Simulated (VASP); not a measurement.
## MgCdO: single point with PBE

The system is MgCdO.

```
CELL_PARAMETERS angstrom
3.16685 0.00000 0.00000
0.00000 3.16685 0.00000
0.00000 0.00000 4.44847
ATOMIC_POSITIONS crystal
Mg 0.50000 0.50000 0.50000
Cd 0.00000 0.00000 0.00000
O 0.50000 0.50000 0.00000
```

```yaml
Program: VASP 6.6.1
Task: single point
Functional: PBE
Potentials_or_basis: VASP PAW PBE potentials, release 64 (Mg_sv, Cd_sv_GW, O)
Cutoff: 600 eV
k_mesh: 6 × 6 × 4
Occupations: gaussian, width 0.1 eV
Spin: no spin polarisation
Dipole_correction: no
Further_INCAR_settings: ALGO = Normal; EDIFF = 1e-06; NBANDS = 25
```

| Quantity | Value |
| --- | --- |
| Pressure | 11.4 GPa |
| Band gap on the k mesh | zero (band 18 reaches 7.19 eV, above the bottom of band 19 at 4.04 eV) |

Stress tensor (GPa, compression positive):
```
19.58  0.00  0.00
 0.00 19.58  0.00
 0.00  0.00 -4.93
```

Levels at points of the mesh, in eV from the Fermi level:
| k point | band 14 | band 15 | band 16 | band 17 | band 18 | band 19 | band 20 | band 21 | band 22 | band 23 |
| --- | --- | --- | --- | --- | --- | --- | --- | --- | --- | --- |
| (0.00, 0.00, 0.00) | -8.54 | -5.89 | -4.90 | -4.45 | -4.45 | 3.06 | 3.45 | 7.34 | 8.74 | 8.74 |
| (0.50, 0.00, 0.00) | -8.65 | -6.56 | -4.31 | -2.03 | -0.90 | 0.26 | 2.47 | 7.14 | 7.59 | 8.90 |
| (0.50, 0.50, 0.00) | -7.79 | -6.38 | -6.38 | -4.70 | -0.33 | 2.27 | 2.27 | 5.22 | 6.66 | 7.80 |
| (0.00, 0.00, 0.50) | -8.54 | -7.40 | -4.43 | -4.43 | -1.99 | -1.74 | 7.49 | 9.16 | 9.16 | 9.76 |
| (0.50, 0.00, 0.50) | -8.56 | -6.13 | -4.75 | -2.24 | -2.03 | 1.67 | 3.08 | 3.69 | 10.91 | 11.40 |
| (0.50, 0.50, 0.50) | -7.79 | -6.27 | -6.27 | -5.05 | 1.41 | 1.47 | 2.15 | 2.15 | 6.79 | 6.79 |

Run time: 29 s on 1 thread of Intel(R) Xeon(R) Platinum 8488C (Sapphire Rapids), on a shared host, peak memory 0.21 GiB.

Caveat: the cutoff is under 1.25 times the usual one of these potentials, so pressure, stress and relaxed cells hold a basis-set (Pulay) error.

Checking the settings:

A setting needs another look in the VASP run above. ENCUT = 600 eV leaves little margin over the default cutoff (ENMAX) of the Mg_sv potential. An incomplete basis shows most in the stress, where it acts as a false pressure (Pulay stress), and so also in a relaxed cell. The usual choice for stresses is about 1.3 times the largest ENMAX.

So the calculation was run again with this line in the INCAR, all else as before:

```
ENCUT = 650
```

|  | first run | second run |
| --- | --- | --- |
| pressure (GPa) | 11.41 | 11.57 |

Here the values hardly move, which could only be known by checking.

Both runs used VASP 6.6.1, the later one in a build with local bug fixes that don't change this comparison. The second took 40 s on one core of an Intel Xeon Platinum 8375C, on a shared host.

The run was launched with:

```sh
cat potpaw_PBE.64/Mg_sv/POTCAR potpaw_PBE.64/Cd_sv_GW/POTCAR potpaw_PBE.64/O/POTCAR > POTCAR
mpirun -np 1 vasp_std > vasp.out
```
